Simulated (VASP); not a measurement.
# SiC (F-43m) in VASP: further runs, part 2 of 2

VASP 6.6.1. Earlier steps stand in the parts before.

### 3 G0W0 quasiparticle levels, PBE

POSCAR reads:

```
SiC
1.0
    0.0000000000      2.1790000000      2.1790000000
    2.1790000000      0.0000000000      2.1790000000
    2.1790000000      2.1790000000      0.0000000000
Si C
1 1
Direct
    0.0000000000      0.0000000000      0.0000000000
    0.2500000000      0.2500000000      0.2500000000
```

INCAR.step1 reads:

```
PREC = Accurate
ENCUT = 500
EDIFF = 1E-8
ISMEAR = 0
SIGMA = 0.01
LREAL = False
LASPH = True
NELM = 80
ALGO = Normal
LWAVE = True
LCHARG = False
GGA = PE
```

INCAR.step2 reads:

```
PREC = Accurate
ENCUT = 500
EDIFF = 1E-8
ISMEAR = 0
SIGMA = 0.01
LREAL = False
LASPH = True
NELM = 1
ALGO = Exact
LWAVE = True
LCHARG = False
GGA = PE
NBANDS = 404
LOPTICS = True
ISTART = 1
```

INCAR.step3 reads:

```
PREC = Accurate
ENCUT = 500
EDIFF = 1E-8
ISMEAR = 0
SIGMA = 0.01
LREAL = False
LASPH = True
ALGO = EVGW0
LWAVE = False
LCHARG = False
GGA = PE
NELMGW = 1
NBANDS = 404
ENCUTGW = 200
NOMEGA = 48
PRECFOCK = Fast
ISTART = 1
NBANDSGW = 12
```

KPOINTS reads:

```
Automatic mesh
0
Gamma
  2 2 2
```

Potentials or basis: VASP PAW PBE potentials, release 64 (Si_GW, C_GW).

Launch:

```bash
> cat potpaw_PBE.64/Si_GW/POTCAR potpaw_PBE.64/C_GW/POTCAR > POTCAR
> cp INCAR.step1 INCAR
> mpirun -np 1 vasp_std > vasp.out
> cp INCAR.step2 INCAR
> mpirun -np 1 vasp_std > vasp.out
> cp INCAR.step3 INCAR
> mpirun -np 1 vasp_std > vasp.out
```

OUTCAR:

```text
PREC = Accurate
   ENCUT = 500
   EDIFF = 1E-8
   ISMEAR = 0
   LREAL = False
   LASPH = True
   GGA = PE
   NELMGW = 1
   ENCUTGW = 200
   PRECFOCK = Fast
   ISTART = 1

 ion  position               nearest neighbor table
   1  0.000  0.000  0.000-   2 1.89   2 1.89   2 1.89   2 1.89
   2  0.250  0.250  0.250-   1 1.89   1 1.89   1 1.89   1 1.89

  LATTYP: Found a face centered cubic cell.
 ALAT       =     4.3580000000

  Lattice vectors:

 A1 = (   0.0000000000,   2.1790000000,   2.1790000000)
 A2 = (   2.1790000000,   0.0000000000,   2.1790000000)
 A3 = (   2.1790000000,   2.1790000000,   0.0000000000)

Analysis of symmetry for initial positions (statically):
[... 144 lines left out ...]
   ENCUTGWSOFT         = 160.0    soft cutoff for Coulomb kernel in GW response function in eV
   ENCUTLF             =  -1.0    cutoff for local field effects
   NELMGW              =     1    number of iterations in solving QP/BSE equation
   NELMHF              =     1    number of iterations in the inner HF iteration
   NKREDLFX            =     1    NKREDLFY  =   1   NKREDLFZ  =   1
 non-spin polarized calculation
 Gauss-broadening in eV      SIGMA  =   0.01
  energy-cutoff  :      500.00
  volume of cell :       20.69
 maximum number of plane-waves:       544
 NGX is ok and might be reduce to    24
  NGX = 14; NGY = 14; NGZ = 14
   NGX = 11   NGY = 11   NGZ = 11
 maximum number of plane-waves:       138

 QP shifts <psi_nk| G(iteration)W_0 |psi_nk>: iteration 1
 for sc-GW calculations column KS-energies equals QP-energies in previous step
 and V_xc(KS)=  KS-energies - (<T + V_ion + V_H > + <T+V_H+V_ion>^1  + <V_x>^1)

 k-point   1 :       0.0000    0.0000    0.0000
  band No.  KS-energies  QP-energies   sigma(KS)   V_xc(KS)     V^pw_x(r,r')   Z            occupation Imag(sigma)

      1      -7.3380      -8.7489     -14.6905     -12.6184     -21.3543       0.6809       2.0000       0.9998
      2       8.3135       7.4999     -15.8654     -14.8289     -18.8161       0.7848       2.0000       0.0804
      3       8.3135       7.4999     -15.8654     -14.8289     -18.8161       0.7848       2.0000       0.0804
      4       8.3135       7.4999     -15.8654     -14.8289     -18.8161       0.7848       2.0000       0.0804
      5      14.4716      14.5703     -12.9301     -13.0634      -6.3706       0.7404       0.0000      -0.1065
      6      15.1513      15.3568     -11.1791     -11.4411      -5.0772       0.7844       0.0000      -0.1470
      7      15.1513      15.3568     -11.1791     -11.4411      -5.0772       0.7844       0.0000      -0.1470
      8      15.1513      15.3568     -11.1791     -11.4411      -5.0772       0.7844       0.0000      -0.1470
      9      22.3472      22.7282     -10.8956     -11.3701      -4.3303       0.8029       0.0000      -0.2044
     10      22.3472      22.7282     -10.8956     -11.3701      -4.3303       0.8029       0.0000      -0.2044
     11      24.3769      24.2162      -9.7065      -9.5153      -2.5991       0.8410       0.0000      -0.6284
     12      25.1518      25.0258     -10.1812     -10.0281      -2.7489       0.8220       0.0000      -0.7678
[... 20 lines left out ...]
      1      -2.1456      -3.5935     -15.9988     -14.2374     -21.5509       0.8221       2.0000       1.0735
      2       0.2166      -0.8814     -13.8700     -12.4200     -18.0020       0.7572       2.0000       0.2537
      3       4.9554       3.9803     -14.7035     -13.4480     -18.0643       0.7767       2.0000       0.1271
      4       4.9554       3.9803     -14.7035     -13.4480     -18.0643       0.7767       2.0000       0.1271
      5       9.2508       9.0853     -10.4912     -10.2857      -5.0882       0.8054       0.0000      -0.1345
      6      12.2235      12.2270     -10.6181     -10.6224      -5.0161       0.8217       0.0000      -0.1178
      7      22.1307      22.5582     -12.2667     -12.8135      -4.7278       0.7818       0.0000      -0.5965
      8      22.1307      22.5582     -12.2667     -12.8135      -4.7278       0.7818       0.0000      -0.5965
      9      23.1815      23.6892     -13.4625     -14.1375      -6.0009       0.7522       0.0000      -0.4249
     10      27.8744      28.2512     -10.6140     -11.0979      -2.8467       0.7787       0.0000      -0.8191
     11      30.1164      30.6913     -12.0524     -12.7827      -4.6705       0.7871       0.0000      -0.5407
     12      30.1164      30.6913     -12.0524     -12.7827      -4.6705       0.7871       0.0000      -0.5407
```

OUTCAR.step2:

```text
PREC = Accurate
   ENCUT = 500
   EDIFF = 1E-8
   ISMEAR = 0
   LREAL = False
[... 589 lines left out ...]
     0.00000    19.55235    19.55235    19.55235     0.00000     0.00000     0.00000
     5.01044     2.20854     2.20854     2.20854     0.00000     0.00000     0.00000
    10.02088   -12.88809   -12.88809   -12.88809    -0.00000    -0.00000     0.00000
    15.03132    -3.45410    -3.45410    -3.45410    -0.00000    -0.00000    -0.00000
    20.04176    -0.77138    -0.77138    -0.77138    -0.00000    -0.00000     0.00000
    25.05220    -0.16284    -0.16284    -0.16284    -0.00000    -0.00000     0.00000
[... 92 lines left out ...]
   491.02317     0.99627     0.99627     0.99627    -0.00000    -0.00000    -0.00000
   496.03361     0.99635     0.99635     0.99635    -0.00000    -0.00000    -0.00000
```

It took 39 s on 1 thread of Intel Xeon 8259CL, shared host; peak memory 0.17 GiB.

Results:

- Band gap on the k mesh, mean-field level: 0.94 eV, indirect (least direct gap 4.30 eV)
- Quasiparticle gap: 1.59 eV
- Least direct quasiparticle gap: 5.11 eV

Caveat: the k points lie up to 1.25 Å⁻¹ apart; screening cutoff and mesh are small and nothing is extrapolated, so the quasiparticle values aren't converged.

### 4 G0W0 quasiparticle levels, PBE

POSCAR is that of step 3.

INCAR.step1 reads:

```
SYSTEM = SiC
ALGO = Normal
EDIFF = 1E-8
ENCUT = 500
GGA = PE
ISMEAR = 0
LASPH = .True.
LCHARG = .False.
LREAL = .False.
LWAVE = .True.
NELM = 60
PREC = Accurate
SIGMA = 0.01
```

INCAR.step2 reads:

```
SYSTEM = SiC
ALGO = Exact
EDIFF = 1E-8
ENCUT = 500
GGA = PE
ISMEAR = 0
ISTART = 1
LASPH = .True.
LCHARG = .False.
LOPTICS = .True.
LREAL = .False.
LWAVE = .True.
NBANDS = 404
NELM = 1
PREC = Accurate
SIGMA = 0.01
```

INCAR.step3 reads:

```
SYSTEM = SiC
ALGO = EVGW0
EDIFF = 1E-8
ENCUT = 500
ENCUTGW = 200
GGA = PE
ISMEAR = 0
ISTART = 1
LASPH = .True.
LCHARG = .False.
LREAL = .False.
LWAVE = .False.
NBANDS = 404
NBANDSGW = 12
NELMGW = 1
NOMEGA = 48
PREC = Accurate
PRECFOCK = Fast
SIGMA = 0.01
```

KPOINTS reads:

```
k-points
0
Gamma
  2 2 2
  0 0 0
```

Potentials or basis: VASP PAW PBE potentials, release 64 (Si_GW, C_GW).

Launch:

```bash
> cat potpaw_PBE.64/Si_GW/POTCAR potpaw_PBE.64/C_GW/POTCAR > POTCAR
> cp INCAR.step1 INCAR
> mpirun -np 1 vasp_std > vasp.out
> cp INCAR.step2 INCAR
> mpirun -np 1 vasp_std > vasp.out
> cp INCAR.step3 INCAR
> mpirun -np 1 vasp_std > vasp.out
```

OUTCAR:

```text
SYSTEM = SiC
   EDIFF = 1E-8
   ENCUT = 500
   ENCUTGW = 200
   GGA = PE
   ISMEAR = 0
   ISTART = 1
   LASPH = .True.
   LREAL = .False.
   NELMGW = 1
   PREC = Accurate
   PRECFOCK = Fast

 ion  position               nearest neighbor table
   1  0.000  0.000  0.000-   2 1.89   2 1.89   2 1.89   2 1.89
   2  0.250  0.250  0.250-   1 1.89   1 1.89   1 1.89   1 1.89

  LATTYP: Found a face centered cubic cell.
 ALAT       =     4.3580000000

  Lattice vectors:

 A1 = (   0.0000000000,   2.1790000000,   2.1790000000)
 A2 = (   2.1790000000,   0.0000000000,   2.1790000000)
 A3 = (   2.1790000000,   2.1790000000,   0.0000000000)

Analysis of symmetry for initial positions (statically):
=====================================================================
 Subroutine PRICEL returns:
 Original cell was already a primitive cell.

 Routine SETGRP: Setting up the symmetry group for a
 face centered cubic supercell.

 Subroutine GETGRP returns: Found 24 space group operations
 (whereof 24 operations were pure point group operations)
 out of a pool of 48 trial point group operations.

The static configuration has the point symmetry T_d .

Analysis of symmetry for dynamics (positions and initial velocities):
=====================================================================
 Subroutine PRICEL returns:
 Original cell was already a primitive cell.

 Routine SETGRP: Setting up the symmetry group for a
 face centered cubic supercell.

[... 98 lines left out ...]
   EFERMI_NEDOS =   21; number of points for ismear=-14 and -15
   IALGO  =     38    algorithm
   IMIX   =      4    mixing-type and parameters
     AMIX     =   0.40;   BMIX     =  1.00
     AMIX_MAG =   1.60;   BMIX_MAG =  1.00
  volume/ion in A,a.u.               =      10.35        69.82
  Fermi-wavevector in a.u.,A,eV,Ry     =   1.192626  2.253736 19.352338  1.422357
  Thomas-Fermi vector in A             =   2.328660
   LORBIT       =      0    0 simple, 1 ext, 2 COOP (PROOUT), +10 PAW based schemes
   GGA     = PE    functional components
   LHFCALC =     T    Hartree Fock is set to
   PRECFOCK=fast      Normal, Fast or Accurate (Low or Medium for compatibility)
   ENCUT4O =  -1.0   cutoff for four orbital integrals eV
   NKREDX  =     1    reduce k-point grid by
   NKREDY  =     1    reduce k-point grid by
   NKREDZ  =     1    reduce k-point grid by
   AEXX    =    1.0000 exact exchange contribution
   HFSCREEN=    0.0000 screening length (either q_TF or 0.3 A-1)
   HFSCREENC=   0.0000 screening length for correlation (either q_TF or 0.3 A-1)
   ENCUTFOCK=  -1.0 apply spherical cutoff to Coloumb kernel
   IVDW    =     0    specifies the selected vdW correction
   LEPSILON=     F    determine dielectric tensor
   LRPA    =     F    only Hartree local field effects (RPA)
   LRPAFORCE           =     F    calculate RPA forces
   ENCUTGW             = 200.0    cutoff for response function in eV
   ENCUTGWSOFT         = 160.0    soft cutoff for Coulomb kernel in GW response function in eV
   ENCUTLF             =  -1.0    cutoff for local field effects
   NELMGW              =     1    number of iterations in solving QP/BSE equation
   NELMHF              =     1    number of iterations in the inner HF iteration
   NKREDLFX            =     1    NKREDLFY  =   1   NKREDLFZ  =   1
 non-spin polarized calculation
 Gauss-broadening in eV      SIGMA  =   0.01
  energy-cutoff  :      500.00
  volume of cell :       20.69
 maximum number of plane-waves:       544
 NGX is ok and might be reduce to    24
  NGX = 14; NGY = 14; NGZ = 14
   NGX = 11   NGY = 11   NGZ = 11
 maximum number of plane-waves:       138

 QP shifts <psi_nk| G(iteration)W_0 |psi_nk>: iteration 1
 for sc-GW calculations column KS-energies equals QP-energies in previous step
 and V_xc(KS)=  KS-energies - (<T + V_ion + V_H > + <T+V_H+V_ion>^1  + <V_x>^1)

 k-point   1 :       0.0000    0.0000    0.0000
  band No.  KS-energies  QP-energies   sigma(KS)   V_xc(KS)     V^pw_x(r,r')   Z            occupation Imag(sigma)

      1      -7.3380      -8.7489     -14.6905     -12.6184     -21.3543       0.6809       2.0000       0.9998
      2       8.3135       7.4999     -15.8654     -14.8289     -18.8161       0.7848       2.0000       0.0804
      3       8.3135       7.4999     -15.8654     -14.8289     -18.8161       0.7848       2.0000       0.0804
      4       8.3135       7.4999     -15.8654     -14.8289     -18.8161       0.7848       2.0000       0.0804
      5      14.4716      14.5703     -12.9301     -13.0634      -6.3706       0.7404       0.0000      -0.1065
      6      15.1513      15.3568     -11.1791     -11.4411      -5.0772       0.7844       0.0000      -0.1470
      7      15.1513      15.3568     -11.1791     -11.4411      -5.0772       0.7844       0.0000      -0.1470
      8      15.1513      15.3568     -11.1791     -11.4411      -5.0772       0.7844       0.0000      -0.1470
      9      22.3472      22.7282     -10.8956     -11.3701      -4.3303       0.8029       0.0000      -0.2044
     10      22.3472      22.7282     -10.8956     -11.3701      -4.3303       0.8029       0.0000      -0.2044
     11      24.3769      24.2162      -9.7065      -9.5153      -2.5991       0.8410       0.0000      -0.6284
     12      25.1518      25.0258     -10.1812     -10.0281      -2.7489       0.8220       0.0000      -0.7678
[... 20 lines left out ...]
      1      -2.1456      -3.5935     -15.9988     -14.2374     -21.5509       0.8221       2.0000       1.0735
      2       0.2166      -0.8814     -13.8700     -12.4200     -18.0020       0.7572       2.0000       0.2537
      3       4.9554       3.9803     -14.7035     -13.4480     -18.0643       0.7767       2.0000       0.1271
      4       4.9554       3.9803     -14.7035     -13.4480     -18.0643       0.7767       2.0000       0.1271
      5       9.2508       9.0853     -10.4912     -10.2857      -5.0882       0.8054       0.0000      -0.1345
      6      12.2235      12.2270     -10.6181     -10.6224      -5.0161       0.8217       0.0000      -0.1178
      7      22.1307      22.5582     -12.2667     -12.8135      -4.7278       0.7818       0.0000      -0.5965
      8      22.1307      22.5582     -12.2667     -12.8135      -4.7278       0.7818       0.0000      -0.5965
      9      23.1815      23.6892     -13.4625     -14.1375      -6.0009       0.7522       0.0000      -0.4249
     10      27.8744      28.2512     -10.6140     -11.0979      -2.8467       0.7787       0.0000      -0.8191
     11      30.1164      30.6913     -12.0524     -12.7827      -4.6705       0.7871       0.0000      -0.5407
     12      30.1164      30.6913     -12.0524     -12.7827      -4.6705       0.7871       0.0000      -0.5407
```

OUTCAR.step1:

```text
SYSTEM = SiC
   EDIFF = 1E-8
   ENCUT = 500
   GGA = PE
   ISMEAR = 0
   LASPH = .True.
   LREAL = .False.
[... 230 lines left out ...]
      0.00000      0.00000      0.00000         0.000000      0.000000      0.000000
      1.08950      1.08950      1.08950        -0.000000     -0.000000     -0.000000
 -----------------------------------------------------------------------------------
    total drift:                                0.000000      0.000000      0.000000

  FREE ENERGIE OF THE ION-ELECTRON SYSTEM (eV)
  ---------------------------------------------------
  free  energy   TOTEN  =       -12.5555496648 eV

  energy  without entropy=      -12.5555496648  energy(sigma->0) =      -12.55554966
```

It took 14 s on 1 thread of AMD EPYC 9R45 (Zen 5), shared host; peak memory 0.15 GiB.

What came out:

- Band gap on the k mesh, mean-field level: 0.94 eV, indirect (least direct gap 4.30 eV)
- Quasiparticle gap: 1.59 eV
- Least direct quasiparticle gap: 5.11 eV

Mean-field levels at points of the mesh, in eV from the valence-band top:
```
           k point  band 2  band 3  band 4  band 5  band 6  band 7
(0.00, 0.00, 0.00)    0.00    0.00    0.00    6.16    6.84    6.84
(0.50, 0.00, 0.00)   -8.85   -1.11   -1.11    5.15    6.76    6.76
(0.50, 0.50, 0.00)   -8.10   -3.36   -3.36    0.94    3.91   13.82
```

Caveat: the k points lie up to 1.25 Å⁻¹ apart; screening cutoff and mesh are small and nothing is extrapolated, so the quasiparticle values aren't converged.

Checking the settings:

The output of one of the VASP runs behind these results (SiC, GW on PBE, 2×2×2 mesh) holds a warning:

```
Automatic setting of frequency mesh for GW failed. Frequency mesh
properly not suitable for determining QP energies. Consider
increasing number of kpoints.
```

The frequency grid, with NOMEGA = 48 and OMEGAMAX left to VASP, is too coarse for a Kohn–Sham gap of 0.94 eV. The warning speaks of k-points, but it appears when OMEGAMAX/NOMEGA is more than about half the Kohn–Sham gap, and a denser frequency grid ends it on the same k mesh.

So the calculation was run again with these lines in the INCAR, and nothing else changed:

```
NOMEGA = 96
OMEGAMAX = 30
```

The warning no longer appears. A third run, with NOMEGA = 192, tests whether that is enough.

|  | first run | second run | third run |
| --- | --- | --- | --- |
| quasiparticle gap (eV) | 1.59 | 1.54 | 1.64 |
| least direct quasiparticle gap (eV) | 5.11 | 5.11 | 5.13 |

The gap is not yet settled: the two finer grids differ by 0.10 eV. VASP's default broadening (CSHIFT) shrinks with the grid's spacing, so finer grids also sharpen the poles, and the three values, 1.54 to 1.64 eV, show the uncertainty from this source. The k mesh, the bands and the response cutoff are unchanged, so this says nothing about their convergence.

All runs used VASP 6.6.1, the later ones in a build with local bug fixes that don't change this comparison. The second took 24 s on one core of an Intel Xeon Platinum 8375C, on a shared host.
